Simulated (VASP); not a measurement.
# Vibrations of GaP: a test of the settings, part 2 of 2

How far do the zone-centre frequencies of GaP depend on the numerical settings? The starting structure is a measured crystal structure from the Crystallography Open Database.

VASP 6.6.1.

Results so far: reference T2 364.6 cm⁻¹.

### Step 3. Modes with a 6×6×6 mesh

Level of this step: LDA; plane waves and PAW (Ga_d, P) (VASP).

Against step 2 the input has a 6×6×6 mesh.

Input file INCAR:

```
SYSTEM = GaP
PREC = Accurate
ENCUT = 450
EDIFF = 1E-08
NELM = 100
ISMEAR = 0
SIGMA = 0.03
LREAL = .FALSE.
ALGO = Normal
GGA = CA
NBANDS = 15
LORBIT = 11
LWAVE = .FALSE.
LCHARG = .FALSE.
KPAR = 4
IBRION = 8
LEPSILON = .TRUE.
ISIF = 2
```

Input file POSCAR:

```
GaP
1.0
    0.0000000000      2.6962180289      2.6962180289
    2.6962180289      0.0000000000      2.6962180289
    2.6962180289      2.6962180289      0.0000000000
Ga P
1 1
Direct
    0.0000000000      0.0000000000      0.0000000000
    0.7500000000      0.7500000000      0.7500000000
```

Input file KPOINTS:

```
Automatic mesh
0
Gamma
6 6 6
0 0 0
```

PAW data sets: Ga_d and P (LDA family, release 64).

Started as:

```sh
> mpirun -np 4 vasp_std
```

What it wrote:

```text
[... set-up lines as in an earlier step ...]
 entering main loop
       N       E                     dE             d eps       ncg     rms          rms(c)
DAV:   1     0.791470458941E+02    0.79147E+02   -0.85062E+03   487   0.160E+03
DAV:   2    -0.418267393934E+01   -0.83330E+02   -0.79561E+02   543   0.308E+02
DAV:   3    -0.106597204288E+02   -0.64770E+01   -0.64543E+01   592   0.691E+01
DAV:   4    -0.107719462642E+02   -0.11223E+00   -0.11220E+00   615   0.992E+00
[...]
DAV:  12    -0.104348082572E+02    0.20245E-06   -0.50580E-07   589   0.763E-03    0.513E-03
DAV:  13    -0.104348082342E+02    0.23029E-07   -0.20861E-07   662   0.451E-03    0.998E-04
DAV:  14    -0.104348082331E+02    0.10805E-08   -0.95704E-09   425   0.119E-03
   1 F= -.10434808E+02 E0= -.10434808E+02  d E =-.272966E-14
 Linear response reoptimize wavefunctions to high precision
DAV:   1    -0.104348082331E+02    0.14552E-10   -0.17282E-09   502   0.374E-04
DAV:   2    -0.104348082332E+02   -0.80036E-10   -0.21590E-10   310   0.137E-04
 Linear response G [H, r] |phi>, progress :
  Direction:   1
[...]
RMM:  17    -0.165294947378E+00   -0.31994E-07    0.19911E-06  1784   0.189E-05    0.331E-08
 first order change of Fermi-energy   0.77864E-04
 force on displaced ion       1 direction 1 : -10.517  -0.000  -0.000
 Born effective charge ion    1 direction 1 :   2.008   0.000   0.000
 Linear response progress:
  Degree of freedom:   2/  2
       N       E                     dE             d eps       ncg     rms          rms(c)
RMM:   1    -0.504781053600E-01   -0.50478E-01    0.88828E-03  3088   0.183E+00
RMM:   2    -0.474257389635E-01    0.30524E-02   -0.58777E-03  2515   0.516E-01    0.122E-01
RMM:   3    -0.474541847022E-01   -0.28446E-04   -0.50991E-04  2742   0.159E-01    0.601E-02
RMM:   4    -0.477199776954E-01   -0.26579E-03   -0.15751E-04  2696   0.647E-02    0.113E-02
[...]
RMM:  12    -0.477063137352E-01   -0.12553E-07    0.52756E-07  2671   0.261E-05    0.248E-06
RMM:  13    -0.477063440843E-01   -0.30349E-07    0.54000E-07  2207   0.176E-05    0.221E-07
RMM:  14    -0.477063873910E-01   -0.43307E-07    0.30032E-07  1647   0.140E-05    0.959E-08
 first order change of Fermi-energy   0.75113E-04
 force on displaced ion       2 direction 1 : -10.506   0.000   0.000
 Born effective charge ion    2 direction 1 :  -2.529   0.000   0.000
 Born effective charges drift removed
 Linear response finished
```

Wall time 61 s (4 MPI ranks of Intel Xeon Platinum 8259CL at 2.50GHz (Skylake/Cascade Lake), shared host); peak memory 0.78 GiB.

From OUTCAR (step 3):

```text
  Total        0.0022647      0.0022647      0.0022647      0.0000000      0.0000000     -0.0000000
  in kB        0.0925610      0.0925610      0.0925610      0.0000000      0.0000000     -0.0000000
  external PRESSURE =       0.0925610 kB  Pullay stress =       0.0000000 kB

 MACROSCOPIC STATIC DIELECTRIC TENSOR (including local field effects in DFT)
 ------------------------------------------------------
          13.296400    -0.000000    -0.000000
          -0.000000    13.296400     0.000000
          -0.000000     0.000000    13.296400
 ------------------------------------------------------

 MACROSCOPIC STATIC DIELECTRIC TENSOR IONIC CONTRIBUTION
 ------------------------------------------------------
           2.267002     0.000000    -0.000000
           0.000000     2.267002    -0.000000
          -0.000000    -0.000000     2.267002
 ------------------------------------------------------

[... 2 parts as in an earlier step ...]

[... 1 further part left out ...]
```

With a 6×6×6 mesh the mode is T2 365.0 cm⁻¹, +0.4 cm⁻¹ from the reference.

### Step 4. Modes with a cutoff of 280 eV

Against step 2 the input has ENCUT = 280.

Changes to INCAR since step 3:

```diff
@@ -2,3 +2,3 @@
 PREC = Accurate
-ENCUT = 450
+ENCUT = 280
 EDIFF = 1E-08
```

POSCAR is that of step 3.

Input file KPOINTS:

```
Automatic mesh
0
Gamma
10 10 10
0 0 0
```

Started as:

```sh
> mpirun -np 4 vasp_std
```

What it wrote:

```text
[... set-up lines as in an earlier step ...]
 entering main loop
       N       E                     dE             d eps       ncg     rms          rms(c)
DAV:   1     0.620398623342E+02    0.62040E+02   -0.68503E+03  1433   0.125E+03
DAV:   2    -0.625479920658E+01   -0.68295E+02   -0.66095E+02  1627   0.241E+02
DAV:   3    -0.107151217079E+02   -0.44603E+01   -0.44501E+01  1690   0.565E+01
DAV:   4    -0.107777573033E+02   -0.62636E-01   -0.62626E-01  1795   0.723E+00
[...]
DAV:  12    -0.104465013924E+02    0.20059E-06   -0.48401E-07  1843   0.754E-03    0.500E-03
DAV:  13    -0.104465013688E+02    0.23610E-07   -0.20043E-07  1851   0.451E-03    0.784E-04
DAV:  14    -0.104465013687E+02    0.70486E-10   -0.97785E-09  1184   0.123E-03
   1 F= -.10446501E+02 E0= -.10446501E+02  d E =-.975844E-11
 Linear response reoptimize wavefunctions to high precision
DAV:   1    -0.104465013685E+02    0.18008E-09   -0.19393E-09  1529   0.430E-04
DAV:   2    -0.104465013685E+02   -0.40927E-11   -0.23842E-10   950   0.137E-04
 Linear response G [H, r] |phi>, progress :
  Direction:   1
[...]
RMM:  17    -0.165242466153E+00   -0.28035E-07   -0.27929E-07  6554   0.826E-06    0.151E-08
 first order change of Fermi-energy   0.44460E-04
 force on displaced ion       1 direction 1 : -10.474   0.000   0.000
 Born effective charge ion    1 direction 1 :   2.064   0.000   0.000
 Linear response progress:
  Degree of freedom:   2/  2
       N       E                     dE             d eps       ncg     rms          rms(c)
RMM:   1    -0.507663406123E-01   -0.50766E-01    0.55618E-03 11777   0.179E+00
RMM:   2    -0.473042342015E-01    0.34621E-02   -0.56165E-03  9228   0.496E-01    0.125E-01
RMM:   3    -0.473502853815E-01   -0.46051E-04   -0.54421E-04 10329   0.162E-01    0.599E-02
RMM:   4    -0.476056476330E-01   -0.25536E-03   -0.12524E-04 10134   0.603E-02    0.117E-02
[...]
RMM:  12    -0.475996018549E-01    0.40671E-07   -0.45798E-08  9677   0.132E-05    0.121E-06
RMM:  13    -0.475995631871E-01    0.38668E-07   -0.44642E-08  7069   0.620E-06    0.445E-07
RMM:  14    -0.475995460185E-01    0.17169E-07   -0.41804E-08  5176   0.379E-06    0.583E-08
 first order change of Fermi-energy   0.60995E-04
 force on displaced ion       2 direction 1 : -10.488   0.000   0.000
 Born effective charge ion    2 direction 1 :  -2.092   0.000   0.000
 Born effective charges drift removed
 Linear response finished
```

The job ended after 73 s (4 MPI ranks; peak memory 0.85 GiB).

OUTCAR, selected parts (step 4):

```text
  Total       -0.1720165     -0.1720165     -0.1720165      0.0000000      0.0000000      0.0000000
  in kB       -7.0304901     -7.0304901     -7.0304901      0.0000000      0.0000000      0.0000000
  external PRESSURE =      -7.0304901 kB  Pullay stress =       0.0000000 kB

 POSITION                                       TOTAL-FORCE (eV/Angst)
 -----------------------------------------------------------------------------------
      0.00000      0.00000      0.00000         0.000000      0.000000      0.000000
      4.04433      4.04433      4.04433        -0.000000     -0.000000     -0.000000
 -----------------------------------------------------------------------------------
    total drift:                               -0.000001     -0.000001     -0.000001

 MACROSCOPIC STATIC DIELECTRIC TENSOR (including local field effects in DFT)
 ------------------------------------------------------
          10.870663    -0.000000    -0.000000
           0.000000    10.870663    -0.000000
           0.000000     0.000000    10.870663
 ------------------------------------------------------

 MACROSCOPIC STATIC DIELECTRIC TENSOR IONIC CONTRIBUTION
 ------------------------------------------------------
           1.906111    -0.000000    -0.000000
          -0.000000     1.906111     0.000000
          -0.000000     0.000000     1.906111
 ------------------------------------------------------

[... 1 part as in an earlier step ...]

[... 1 further part left out ...]
```

With a cutoff of 280 eV the mode is T2 364.6 cm⁻¹, as with the reference.

### Step 5. Modes with a 14×14×14 mesh

Against step 2 the input has a 14×14×14 mesh.

Changes to INCAR since step 4:

```diff
@@ -2,3 +2,3 @@
 PREC = Accurate
-ENCUT = 280
+ENCUT = 450
 EDIFF = 1E-08
```

POSCAR is that of step 4.

Input file KPOINTS:

```
Automatic mesh
0
Gamma
14 14 14
0 0 0
```

Started as:

```sh
> mpirun -np 4 vasp_std
```

What it wrote:

```text
[... set-up lines as in an earlier step ...]
 entering main loop
       N       E                     dE             d eps       ncg     rms          rms(c)
DAV:   1     0.747818515787E+02    0.74782E+02   -0.85701E+03  3240   0.160E+03
DAV:   2    -0.501285444891E+01   -0.79795E+02   -0.76404E+02  3491   0.300E+02
DAV:   3    -0.106935581234E+02   -0.56807E+01   -0.56595E+01  3932   0.658E+01
DAV:   4    -0.107841109288E+02   -0.90553E-01   -0.90524E-01  3784   0.899E+00
[...]
DAV:  12    -0.104531348624E+02    0.20261E-06   -0.50845E-07  4034   0.772E-03    0.505E-03
DAV:  13    -0.104531348381E+02    0.24309E-07   -0.20435E-07  4115   0.455E-03    0.920E-04
DAV:  14    -0.104531348372E+02    0.89676E-09   -0.95303E-09  2722   0.119E-03
   1 F= -.10453135E+02 E0= -.10453135E+02  d E =-.348789E-25
 Linear response reoptimize wavefunctions to high precision
DAV:   1    -0.104531348373E+02   -0.70031E-10   -0.18323E-09  3263   0.402E-04
DAV:   2    -0.104531348373E+02   -0.34561E-10   -0.22522E-10  2064   0.140E-04
 Linear response G [H, r] |phi>, progress :
  Direction:   1
[...]
RMM:  16    -0.165305212792E+00    0.11437E-07   -0.10055E-07 17321   0.140E-05    0.726E-08
 first order change of Fermi-energy   0.39266E-04
 force on displaced ion       1 direction 1 : -10.490   0.000   0.000
 Born effective charge ion    1 direction 1 :   2.061   0.000   0.000
 Linear response progress:
  Degree of freedom:   2/  2
       N       E                     dE             d eps       ncg     rms          rms(c)
RMM:   1    -0.507511557710E-01   -0.50751E-01    0.58230E-03 29680   0.182E+00
RMM:   2    -0.473411396533E-01    0.34100E-02   -0.60728E-03 23368   0.536E-01    0.122E-01
RMM:   3    -0.473807178020E-01   -0.39578E-04   -0.55083E-04 25919   0.174E-01    0.594E-02
RMM:   4    -0.476430199796E-01   -0.26230E-03   -0.10477E-04 25244   0.648E-02    0.115E-02
[...]
RMM:  11    -0.476357331766E-01    0.11196E-07    0.44157E-10 26849   0.433E-05    0.632E-06
RMM:  12    -0.476357128269E-01    0.20350E-07   -0.36474E-09 24887   0.203E-05    0.138E-06
RMM:  13    -0.476357032294E-01    0.95974E-08   -0.29653E-09 20092   0.115E-05    0.324E-07
 first order change of Fermi-energy   0.56894E-04
 force on displaced ion       2 direction 1 : -10.480  -0.000  -0.000
 Born effective charge ion    2 direction 1 :  -2.065   0.000   0.000
 Born effective charges drift removed
 Linear response finished
```

Elapsed: 6.7 min, on 4 MPI ranks; peak memory 2.2 GiB.

Parts of OUTCAR (step 5):

```text
  Total       -0.0045795     -0.0045795     -0.0045795      0.0000000      0.0000000      0.0000000
  in kB       -0.1871701     -0.1871701     -0.1871701      0.0000000      0.0000000      0.0000000
  external PRESSURE =      -0.1871701 kB  Pullay stress =       0.0000000 kB

 MACROSCOPIC STATIC DIELECTRIC TENSOR (including local field effects in DFT)
 ------------------------------------------------------
          10.615657     0.000000     0.000000
           0.000000    10.615657     0.000000
           0.000000    -0.000000    10.615657
 ------------------------------------------------------

 MACROSCOPIC STATIC DIELECTRIC TENSOR IONIC CONTRIBUTION
 ------------------------------------------------------
           1.877949    -0.000000     0.000000
          -0.000000     1.877949     0.000000
           0.000000     0.000000     1.877949
 ------------------------------------------------------

[... 2 parts as in an earlier step ...]

[... 1 further part left out ...]
```

With a 14×14×14 mesh the mode is T2 364.6 cm⁻¹, as with the reference.

### Step 6. Modes with finite displacements

Against step 2 the input has IBRION = 6, NFREE = 2, POTIM = 0.015 and no LEPSILON (also changed: NSW).

Changes to INCAR since step 5:

```diff
@@ -15,4 +15,6 @@
 KPAR = 4
-IBRION = 8
-LEPSILON = .TRUE.
+IBRION = 6
+NFREE = 2
+POTIM = 0.015
+NSW = 1
 ISIF = 2
```

POSCAR is that of step 5.

Input file KPOINTS:

```
Automatic mesh
0
Gamma
10 10 10
0 0 0
```

Started as:

```sh
> mpirun -np 4 vasp_std
```

What it wrote:

```text
[... set-up lines as in an earlier step ...]
 entering main loop
       N       E                     dE             d eps       ncg     rms          rms(c)
[... 14 cycles as in an earlier step ...]
   1 F= -.10452644E+02 E0= -.10452644E+02  d E =-.704077E-24
[...]
2 F= -.10451463E+02 E0= -.10451463E+02  d E =-.668058E-18
[...]
3 F= -.10451463E+02 E0= -.10451463E+02  d E =-.677555E-18
[...]
4 F= -.10451465E+02 E0= -.10451465E+02  d E =-.676675E-18
[...]
5 F= -.10451465E+02 E0= -.10451465E+02  d E =-.676385E-18
 Finite differences progress:
  Degree of freedom:   2/  2
  Displacement:        2/  2
  Total:               4/  4
```

Run time: 45 s. Hardware: 4 MPI ranks; peak memory 1 GiB; 2.9 min of CPU time.

OUTCAR, selected parts (step 6):

```text
  Total       -0.0049891     -0.0022372     -0.0022372      0.0000000     -0.1213841      0.0000000
  in kB       -0.2039087     -0.0914365     -0.0914365      0.0000000     -4.9610948      0.0000000
  external PRESSURE =      -0.1289272 kB  Pullay stress =       0.0000000 kB

 POSITION                                       TOTAL-FORCE (eV/Angst)
 -----------------------------------------------------------------------------------
      0.00000      0.00000      0.00000        -0.157199      0.000000      0.000000
      4.02933      4.04433      4.04433         0.157199      0.000000      0.000000
 -----------------------------------------------------------------------------------
    total drift:                               -0.000079     -0.000001     -0.000001

  FREE ENERGIE OF THE ION-ELECTRON SYSTEM (eV)
  ---------------------------------------------------
  free  energy   TOTEN  =       -10.4514654201 eV

  energy  without entropy=      -10.4514654201  energy(sigma->0) =      -10.45146542

[... 2 parts as in an earlier step ...]

[... 1 further part left out ...]
[key lines of the parts left out:]
E-fermi :   5.0536
```

The last energy, forces and stress in OUTCAR belong to the last displaced cell, not to that of POSCAR.

With finite displacements the mode is T2 364.6 cm⁻¹, as with the reference.

### Step 7. All runs side by side

```csv
run,T2,method,core minutes
reference,364.6,perturbation theory,11.4
a 6×6×6 mesh,365.0,perturbation theory,4.07
a cutoff of 280 eV,364.6,perturbation theory,4.87
a 14×14×14 mesh,364.6,perturbation theory,26.6
finite displacements,364.6,finite displacements,3.0
```

Modes are in cm⁻¹, degenerate ones as one, matched between runs by symmetry and order. A number in brackets counts the listed modes of one symmetry from the lowest. The symmetry labels come from an automatic analysis and can be wrong where levels nearly coincide. Core minutes are wall time times ranks of the run shown, on a shared host.

### Step 8. Summary of results

```json
{
  "T2, reference": "364.6 cm⁻¹",
  "T2, a 6×6×6 mesh": "365.0 cm⁻¹",
  "T2, a cutoff of 280 eV": "364.6 cm⁻¹",
  "T2, a 14×14×14 mesh": "364.6 cm⁻¹",
  "T2, finite displacements": "364.6 cm⁻¹"
}
```

What this shows: The largest change comes with a 6×6×6 mesh: +0.4 cm⁻¹ in T2. On finer settings the modes change by less than 0.1 cm⁻¹ with a 14×14×14 mesh. Other changes move the modes by more: +0.4 cm⁻¹ in T2 with a 6×6×6 mesh. The dielectric constants and Born charges in the logs aren't compared here; at a small gap they can be far off, and in a run without a gap they mean nothing. The frequencies are harmonic, and the splitting of polar modes by their long-range field is left out. Further runs on this material are not shown.

### A fault in the set-up: too coarse a k mesh for the dielectric tensor

The dielectric tensor of the phonon run in step 3 comes from a 6×6×6 mesh. It converges far more slowly with the k mesh than the energy does, because the transitions with the least energy weigh most and often lie in a small part of the zone. VASP doesn't warn of that, so only denser meshes can show it.

The rerun has a denser mesh (without the modes, to save time). Changes to INCAR:

```diff
-IBRION = 8
```

KPOINTS:

```
Automatic mesh
0
Gamma
24 24 24
0 0 0
```

VASP rounds the bands to 16 for these ranks. The runs of the test:

| run | k mesh | ε∞ xx | wall time |
| --- | --- | --- | --- |
| first run | 6×6×6 | 13.296 | 61 s |
| the same again | 6×6×6 | 13.296 | 11 s |
| test | 9×9×9 | 11.100 | 12 s |
| test | 12×12×12 | 10.687 | 59 s |
| test | 18×18×18 | 10.580 | 2.9 min |
| rerun | 24×24×24 | 10.575 | 6.3 min |

The last two rows agree within 0.006 in ε∞, so these results are converged in this setting to about that. The first run was on 4 MPI ranks of Intel Xeon Platinum 8259CL at 2.50GHz (Skylake/Cascade Lake), shared host. The new runs used another build of VASP 6.6.1, on 16 MPI ranks of AMD EPYC (Zen 4) in a virtual machine, shared host.

The same test was made on these other runs of the study:

| run | quantity | first | rerun | wall time, on various hosts |
| --- | --- | --- | --- | --- |
| LDA phonon run, 10×10×10 mesh (step 4), rerun on 20×20×20 | ε∞ xx | 10.871 | 10.561 | 73 s (4 ranks) → 4.4 min (8 ranks) |

ε∞ xx goes from 13.296 to 10.575 (-20.5 %). The new values replace the first ones. Whatever else rests on the first run is still printed as it gave it, and may be off too.

[Lines on the potential files, build, host, timing and source positions are cut from VASP's logs without a mark.]

[Logs are printed without paths, hosts, clocks, repeated set-up lines and the standing remarks that a program may print on its own settings, such as how far it seeks lower states.]

[Hosts, paths, dates, database ids (printed as entryN), source tags and the programs' standing remarks are cut or masked in the printed files.]
